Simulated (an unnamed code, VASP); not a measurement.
# Cross-check of GaP between VASP and the unnamed code, part 2 of 2

Aim: how closely do two programs agree when they are given the same cell, functional and k mesh? The cell is taken from a series of runs on this material, whose earlier steps may have relaxed, scaled, displaced or heated it; both programs get it as it stands.

VASP 6.6.1 and the unnamed code.

So far: The structure; VASP: zone-centre phonons, LDA.

## Step 3: unnamed code: zone-centre phonons, LDA

Level of this step: the unnamed code beside VASP: Kohn-Sham DFT, plane waves, LDA (unnamed code).

The unnamed code runs on its default PAW (the set named soft_2) files.

The same cell, functional (in two slightly different forms) and mesh now go to the unnamed code, which takes its cutoff from its data sets.

Contents of input.yaml:

```yaml
crystal:
  lattice:
    - [0.0, 2.6684194215, 2.6684194215]
    - [2.6684194215, 0.0, 2.6684194215]
    - [2.6684194215, 2.6684194215, 0.0]
  atoms:
    - { symbol: Ga, position: [0.0, 0.0, 0.0] }
    - { symbol: P, position: [0.25, 0.25, 0.25] }
kpoints:
  mp_grid: { grid: [8, 8, 8] }
hamiltonian:
  xc: lda
scf:
  occupations: { method: fixed }
output:
  eigenvalues: true
phonons:
  method: dfpt
  dielectric: true
  rigid_motions: translations
  qmesh: [4, 4, 4]
  temperatures: { t_max: 1000, t_step: 50 }
  qpath:
    path:
      - [[0.0, 0.0, 0.0], [-0.5, -0.5, 0.0], [-0.375, -0.375, 0.25]]
      - [[-0.375, 0.0, 0.375], [0.0, 0.0, 0.0], [0.0, 0.0, 0.5], [-0.5, -0.25, 0.25], [-0.5, -0.5, 0.0]]
    npoints: 10
```

On the command line:

```
> dft run input.yaml --threads 4 --pin off --max-ram 16384MiB --backend cpu --events-out ev --progress --plain --runs-dir out
```

Numbers of over 12 decimals in the logs are rounded to 6 here.

Log:

```text
Warning: phonons: the dynamical matrix that this run interpolates holds no multipole term above the dipole-dipole one, and a site of this crystal is no centre of inversion, so its interpolated transverse optical and acoustic branches and sound speeds can stay off near Gamma, and the density of states and the thermodynamics with them. What a run solves at a wave vector of phonons.qpoints, Gamma apart, where the deck admits one, is free of this, and under fd what a larger phonons.supercell samples
Engine: dft, x86_64-unknown-linux-gnu
Pseudopotentials: kind: paw
Pseudopotential: Ga, paw, valence charge 13, recommended cutoff 420 eV (normal), Ga.paw
Pseudopotential: P, paw, valence charge 5, recommended cutoff 420 eV (normal), P.paw
Functional definition: SPW92
  exchange = slater_x
  correlation = pw_c
Crystal: 2 atoms, lattice volume = 38.001 Å³
Basis set: ecut = 420 eV, 725 PW (Γ), exchange–correlation on 54×54×54 points (8 copies of the dense FFT grid, shifted against one another)
Bands: 13, of which v1, the nominal top of the filled ones, is band 9 counted from 1 (8 counted from 0)
Symmetry: 24 space group operations
k-points: 95 of 512 (irreducible under 4 space group operations, time reversal used)
Non-local potential: Ga, projectors of the file, l = 0: 2, l = 1: 2, l = 2: 3, l = 3: 1
Non-local potential: P, projectors of the file, l = 0: 2, l = 1: 2, l = 2: 2
PAW form: soft (Blöchl's): semilocal exchange-correlation on the pseudo side does not see the compensation charge
PAW frozen core: Ga, regenerated for the run's functional, and the local potential with it (the file was generated under x = pbe(κ = 0.804, μ = 0.219515), c = pbe(β = 0.066725))
PAW frozen core: P, regenerated for the run's functional, and the local potential with it (the file was generated under x = pbe(κ = 0.804, μ = 0.219515), c = pbe(β = 0.066725))
PAW one-centre angular grid: Ga, 590 points (default); XC on 64 Gauss nodes
PAW one-centre angular grid: P, 110 points (default); XC on 64 Gauss nodes
Initial density: superposition of atomic densities (neutral atoms: chi_scale 0, normalization atom), corrected by the library's trained network
Initial wavefunctions: pseudopotential atomic-orbital guess
Functional: x = slater, c = lda
SCF iter   1: F=—  HF=-4433.760749 eV  |F-HF|=—  |Δ(HF+E_count)|=         —  Δρ=6.46e-3  dr2=1.47e-2  ethr=1.77e-3  ⟨swp⟩=5.1  Hψ=6518  notcnv=0  defer=167
preconditioner: auto → none  [insulator: Δε(μ)=1.311 eV  Ē_g=15.786 eV  n_scr=14 (ndim 8)  ℏωp=25.6 eV  f_vac=0.006  ε∞_Penn≈3.6]
SCF iter   2: F=—  HF=-4433.755532 eV  |F-HF|=—  |Δ(HF+E_count)|=   5.22e-3  Δρ=3.01e-3  dr2=1.39e-3  ethr=8.15e-5  ⟨swp⟩=2.9  Hψ=2486  notcnv=0  defer=186
SCF iter   3: F=—  HF=-4433.755205 eV  |F-HF|=—  |Δ(HF+E_count)|=   3.28e-4  Δρ=9.14e-4  dr2=2.34e-4  ethr=7.72e-6  ⟨swp⟩=2.7  Hψ=2389  notcnv=0  defer=187
SCF iter   4: F=—  HF=-4433.755112 eV  |F-HF|=—  |Δ(HF+E_count)|=   9.26e-5  Δρ=3.72e-4  dr2=2.24e-5  ethr=1.30e-6  ⟨swp⟩=2.0  Hψ=2313  notcnv=0  defer=179
SCF iter   5: F=—  HF=-4433.755108 eV  |F-HF|=—  |Δ(HF+E_count)|=   4.38e-6  Δρ=2.04e-5  dr2=1.07e-7  ethr=1.25e-7  ⟨swp⟩=2.3  Hψ=2005  notcnv=0  defer=151
SCF iter   6: F=—  HF=-4433.755110 eV  |F-HF|=—  |Δ(HF+E_count)|=   1.71e-6  Δρ=4.13e-6  dr2=4.33e-9  ethr=5.97e-10  ⟨swp⟩=2.3  Hψ=2126  notcnv=0  defer=151
SCF iter   7: F=-4433.755110 eV  HF=-4433.755110 eV  |F-HF|=1.13e-10  |Δ(HF+E_count)|=   1.14e-9  Δρ=4.15e-7  dr2=6.18e-11  ethr=1.00e-12  ⟨swp⟩=10.9  Hψ=10601  notcnv=0
SCF 1 converged in 7 iterations: F = -4433.755110 eV  dr2 = 6.18e-11
  greatest PAW one-centre occupation: 0.994 electrons in one spin orbital (limit 2), on the Ga atom at site 0 (counted from 0), in its partial waves of l = 2
DFPT response loops at Γ: preconditioner auto → none (the input reference at scf.mixing.eps_inf says where Resta's filter doesn't serve); β = 0.50; Broyden in place of MSR1
── the response to a field inside a basis, on 8×8×8 k-points: an SCF that follows is theirs, and a resumed run solves both again ──
Bands: 10, of which v1, the nominal top of the filled ones, is band 9 counted from 1 (8 counted from 0)
k-points: 60 of 512 (irreducible under 6 space group operations, time reversal used)
Initial density: handed on by an earlier stage of this run
Initial wavefunctions: pseudopotential atomic-orbital guess (no wavefunctions were taken with the density)
Eigensolver: Dense (60 Hₖ)
SCF iter   1: F=—  HF=-4433.757122 eV  |F-HF|=—  |Δ(HF+E_count)|=         —  Δρ=1.80e-4  dr2=7.81e-6  ethr=1.00e-1
preconditioner: auto → none  [insulator: Δε(μ)=1.540 eV  Ē_g=13.381 eV  n_scr=14 (ndim 8)  ℏωp=25.6 eV  f_vac=0.002  ε∞_Penn≈4.6]
SCF iter   2: F=—  HF=-4433.757119 eV  |F-HF|=—  |Δ(HF+E_count)|=   2.29e-6  Δρ=1.11e-4  dr2=1.65e-6  ethr=4.34e-8
SCF iter   3: F=—  HF=-4433.757120 eV  |F-HF|=—  |Δ(HF+E_count)|=   1.71e-7  Δρ=1.91e-5  dr2=4.96e-8  ethr=9.19e-9
SCF iter   4: F=-4433.757120 eV  HF=-4433.757120 eV  |F-HF|=2.36e-8  |Δ(HF+E_count)|=   2.54e-8  Δρ=6.20e-6  dr2=1.32e-8  ethr=2.76e-10
SCF 1 converged in 4 iterations: F = -4433.757120 eV  dr2 = 1.32e-8
DFPT response loops at Γ: mixed as the last ones told, above
[...]
Internal energy: -4433.755110 eV  (E = F + TS)
E sigma→0 (E₀):  -4433.755110 eV
Fermi energy:    7.666305 eV
--- Per-component energies (eV) ---
  E_band       = -52.572431
  E_kinetic    = 188.719533
  E_local      = -2163.218753  (includes V_loc(G=0)·N_el)
  E_nonlocal   = 462.080767
  E_hartree    = 1001.190840
  E_xc         = -131.205789
  E_vxc        = -121.039136  (∫ρ·V_xc dr)
  E_paw        = -2452.566446  (= ΣΔE_a)
  E_vpaw       = -421.496028  (= ΣTr[D̂ρ^β])
  E_aug_tail   = -0.000135  (compensation charges beyond the density's cutoff)
  E_ewald      = -1340.600958
  E_core_change = 1.845831  (= ΣΔE_core)
  E_smearing   = -0.000000  (= −TS)
  E_closure    = 0.000000  (closes the sum)
  Σ components = -4433.755110   (vs F -4433.755110, Δ=0.00e0)
--- Band table (eV; the first three rows and the last of 95) ---
  k-point 0: bands = [... 5 lower, -5.3464, 7.6663, 7.6663, 7.6663, 9.8038, 11.4311, 11.4311, 11.4311]
  k-point 1: bands = [... 5 lower, -5.1265, 5.9748, 7.4075, 7.4075, 10.2826, 11.8130, 11.8130, 12.1633]
  k-point 2: bands = [... 5 lower, -4.5020, 3.5823, 6.9315, 6.9315, 9.8718, 12.3417, 12.3417, 14.1756]
  k-point 94: bands = [... 5 lower, -1.9237, 0.7402, 3.7366, 3.8748, 12.2717, 12.6999, 13.6536, 13.8115]
--- Phonons (Γ-DFPT): 2 representative perturbations + reference, on 95 of 512 k-points (Σ response iterations 6) ---
  k mesh reduced under 4 symmetry operations, with k and −k counted as one. Each operation leaves every solved perturbation unchanged. A smaller set is not considered because the run solves the response to a homogeneous field
  ASR residual: 1.847e-4 → 0.000e0 eV/Å²; symmetrization residual: 1.782e-6 eV/Å²
  ASR residual per site (eV/Å²): 4.66e-5 1.85e-4
  Γ frequencies (cm⁻¹): 0.00 0.00 0.00 378.63 378.63 378.63
  ε∞ (high-frequency dielectric tensor):
       10.443991    -0.000000    -0.000000
       -0.000000    10.443991     0.000000
       -0.000000     0.000000    10.443991
  ε⁰ (static dielectric tensor: ions relaxed, cell fixed):
       12.126195    -0.000000    -0.000000
       -0.000000    12.126195     0.000000
       -0.000000     0.000000    12.126195
  ε⁰ − ε∞ (ionic part):
        1.682204     0.000000    -0.000000
        0.000000     1.682204     0.000000
       -0.000000     0.000000     1.682204
  softest optical mode at Γ: 378.63 cm⁻¹; the repairs (sum rule, projections) moved no ω² at Γ by more than (1.31 cm⁻¹)²
  Born effective charges Z* (e; rows j = field, columns β = displacement):
    site 0:
         1.99858    0.00000    0.00000
        -0.00000    1.99858    0.00000
        -0.00000    0.00000    1.99858
    site 1:
        -1.99858   -0.00000   -0.00000
         0.00000   -1.99858   -0.00000
         0.00000   -0.00000   -1.99858
  Z* charge neutrality: 6.013e-4 e pre-enforcement
  solved inside a basis spanned on kpoints, on 8×8×8 k-points, its susceptibility summed on 12×12×12: ε∞ is read to err by 3.3e-2, Z* by 1.4e-2 e (field_mesh: kpoints solves on kpoints); Z* is corrected for what the basis lacks
  optical modes at Γ without the LO–TO term, one row a degenerate level:
      ω (cm⁻¹)  modes    IR ((D/Å)²/amu)
        378.63      3            12.8906
  optical modes at Γ + LO–TO along q̂ = [1.0000, 0.0000, 0.0000]:
      ω (cm⁻¹)  modes    IR ((D/Å)²/amu)
        378.63      2             8.5937
        407.99      1             4.2969
  optical modes at Γ + LO–TO along q̂ = [0.0000, 1.0000, 0.0000]:
      ω (cm⁻¹)  modes    IR ((D/Å)²/amu)
        378.63      2             8.5937
        407.99      1             4.2969
  optical modes at Γ + LO–TO along q̂ = [0.0000, 0.0000, 1.0000]:
      ω (cm⁻¹)  modes    IR ((D/Å)²/amu)
        378.63      2             8.5937
        407.99      1             4.2969
--- Phonons (arbitrary-q DFPT): 8 irreducible q on the 4×4×4 mesh ---
  q = [0.0000, 0.0000, 0.0000] (star 1, of the zone-centre solve; hermiticity 3.15e-7, symmetrization 1.61e-13): -0.00 -0.00 0.00 378.63 378.63 378.63
  q = [0.0000, 0.0000, 0.2500] (star 8, 2 solved perturbations on 288 of 512 k-point pairs; hermiticity 2.29e-7, symmetrization 1.69e-13): 65.17 65.17 166.57 377.08 377.08 398.79
  q = [0.0000, 0.0000, -0.5000] (star 4, 2 solved perturbations on 150 of 512 k-point pairs; hermiticity 2.39e-7, symmetrization 4.87e-13): 75.58 75.58 238.87 378.30 378.30 385.53
  q = [0.0000, 0.2500, 0.2500] (star 6, 4 solved perturbations in 528 linear systems a pass and spin channel, the states on 164 of 512 k-point pairs; hermiticity 1.78e-7, symmetrization 9.43e-14): 88.04 88.04 172.48 375.80 375.80 400.10
  q = [0.0000, 0.2500, -0.5000] (star 24, 4 solved perturbations in 1600 linear systems a pass and spin channel, the states on 512 of 512 k-point pairs; hermiticity 1.38e-7, symmetrization 6.03e-13): 95.72 131.02 220.13 358.92 376.66 404.48
  q = [0.0000, 0.2500, -0.2500] (star 12, 4 solved perturbations in 904 linear systems a pass and spin channel, the states on 288 of 512 k-point pairs; hermiticity 1.68e-7, symmetrization 3.57e-13): 92.55 131.03 198.82 360.29 374.34 407.49
  q = [0.0000, -0.5000, -0.5000] (star 3, 4 solved perturbations in 308 linear systems a pass and spin channel, the states on 95 of 512 k-point pairs; hermiticity 8.25e-8, symmetrization 1.19e-13): 97.44 97.44 258.83 378.88 378.88 380.50
  q = [0.2500, -0.5000, -0.2500] (star 6, 4 solved perturbations in 502 linear systems a pass and spin channel, the states on 164 of 512 k-point pairs; hermiticity 1.73e-7, symmetrization 3.29e-13): 123.49 142.45 224.13 341.65 381.13 409.61
  sum rule: each row above includes the acoustic sum rule's correction from the zone centre's row sums; it moved no ω² by more than (1.27 cm⁻¹)²
  mesh force constants: q→R imaginary residual 1.92e-18; ASR residual 1.847e-4 → 0.000e0 eV/Å²; symmetrization residual 1.066e-14 eV/Å²
  interpolated dispersion: 63 rows × 6 modes
  density of states and harmonic sums: on the 20×20×20 q-mesh, interpolated from the force constants of a 4×4×4 supercell (with the dipole–dipole term)
  largest difference from the sums on the solved wave vectors: F 9.34e-3 eV, S 1.34e-5 and C_V 4.00e-6 eV/K
  zero-point energy: 0.096320 eV/cell   skipped modes (ω ≤ 0): 3   left out of the sums: 6.25e-5 of the cell's modes: C_V's classical limit lies that fraction below 3 k_B per atom; for a crystal, a wire or a layer, F and S can be off by more, and a phonons.interpolated_qmesh denser along its periods is the remedy for the sampling
[key lines of the parts left out:]
SCF converged after 7 iterations
Free energy (F): -4433.755110 eV
```

Elapsed: 44 s, on 4 threads of Intel Xeon Platinum 8488C (Sapphire Rapids), shared host; peak memory 0.96 GiB.

Reading the cycles: dr2 is the Hartree energy of the density residual (eV), the measure of convergence; HF is the Harris–Foulkes estimate of the energy, which meets the free energy F at convergence.

## Step 4: Comparison

Known differences besides the potentials themselves: the two LDA forms differ slightly; fixed occupations in the unnamed code, narrow Gaussian smearing in VASP; VASP's run holds the zone centre alone; VASP's response is taken on the typed mesh, the unnamed code refines its own for the field response alone; the cutoff is 420 eV in the unnamed code and 500 eV in VASP; VASP's log shows a relativistic correction to its local exchange, the unnamed code's none. Total energies have different zeros and are not compared.

Both answers:

```
                                     quantity  unnamed  VASP  difference
                                        ε∞ xx   10.44  11.16     -6.38 %
                                        ε∞ yy   10.44  11.16     -6.38 %
                                        ε∞ zz   10.44  11.16     -6.38 %
Born charge of Ga1 (mean of the diagonal) (e)    2.00   2.07       -0.07
 Born charge of P2 (mean of the diagonal) (e)   -2.00  -2.07       +0.07
                   optical mode 1 to 3 (cm⁻¹)   378.6  378.3     +0.09 %
```

Modes are paired by rising frequency, not by their patterns, so a pair may set unlike modes beside each other; they are those without the splitting of longitudinal modes.

## Step 5: Outcome

| Item | Value |
| --- | --- |
| difference in ε∞ xx (zone-centre phonons, LDA) | -6.4 % |

**Reading.** The difference in ε∞ xx is -6.4 % (zone-centre phonons, LDA), beyond the 5 % picked in this series as the mark of a large difference. What causes the difference of the zone-centre phonons, LDA pair stays open here. Such differences can come from data sets, numerical settings and the points named under the comparisons, not from the functional's error against experiment.

## Correction: too coarse a k mesh for the dielectric tensor

The main run discussed here is from an earlier part, so its input isn't shown above.

The dielectric tensor of VASP's phonon run of GaP at LDA comes from a 8×8×8 mesh. It converges far more slowly with the k mesh than the energy does, because the transitions with the least energy weigh most and often lie in a small part of the zone. VASP doesn't warn of that, so only denser meshes can show it.

The rerun has a denser mesh (without the modes, to save time). Changes to INCAR:

```diff
-IBRION = 8
```

KPOINTS:

```
Automatic mesh
0
Gamma
16 16 16
0 0 0
```

VASP rounds the bands to 32 for these ranks. Before and after:

| run | k mesh | ε∞ xx | Born charge xx of the first Ga (e) | Born charge xx of the first P (e) |
| --- | --- | --- | --- | --- |
| first run | 8×8×8 | 11.155 | 2.066 | -2.066 |
| the same again | 8×8×8 | 11.155 | 2.066 | -2.066 |
| test | 12×12×12 | 10.462 | 2.017 | -2.017 |
| rerun | 16×16×16 | 10.382 | 2.012 | -2.012 |

The last step of the series changes these results by at most 0.080 in ε∞ and 0.005 e, which is about how well the rerun is converged in this setting. The first run was on 1 × NVIDIA H100 80GB HBM3 (shared with other runs) with 1 MPI rank × 3 threads of AMD EPYC 7R13 (Zen 3), shared host. The new runs used another build of VASP 6.6.1, on 32 MPI ranks of AMD EPYC (Zen 3) in a virtual machine, shared host.

ε∞ xx goes from 11.155 to 10.382 (-6.9 %), the Born charge xx of the first Ga goes from 2.066 to 2.012 e (-2.6 %) and the Born charge xx of the first P goes from -2.066 to -2.012 e (-2.6 %). These values supersede the first ones. Other numbers and conclusions that rest on the first run may be off too.

Beside the unnamed code, whose run is unchanged and keeps its own mesh (differences are the unnamed code less VASP):

| quantity | unnamed code | VASP, first | VASP, rerun | difference, first | difference, rerun |
| --- | --- | --- | --- | --- | --- |
| ε∞ xx | 10.444 | 11.155 | 10.382 | -0.711 | +0.062 |
| mean Born charge of the first Ga (e) | 1.999 | 2.066 | 2.012 | -0.067 | -0.014 |
| mean Born charge of the first P (e) | -1.999 | -2.066 | -2.012 | +0.067 | +0.014 |

The rerun lies closer to the unnamed code in every row.

[Lines on the potential files, build, host, timing and source positions are cut from VASP's logs without a mark.]

[Logs are printed without paths, hosts, clocks, repeated set-up lines and the standing remarks that a program may print on its own settings, such as how far it seeks lower states.]

[Hosts, paths, dates, database ids (printed as entryN), source tags and the programs' standing remarks are cut or masked in the printed files.]

[VASP runs that did not converge can be left out without a line of their own.]
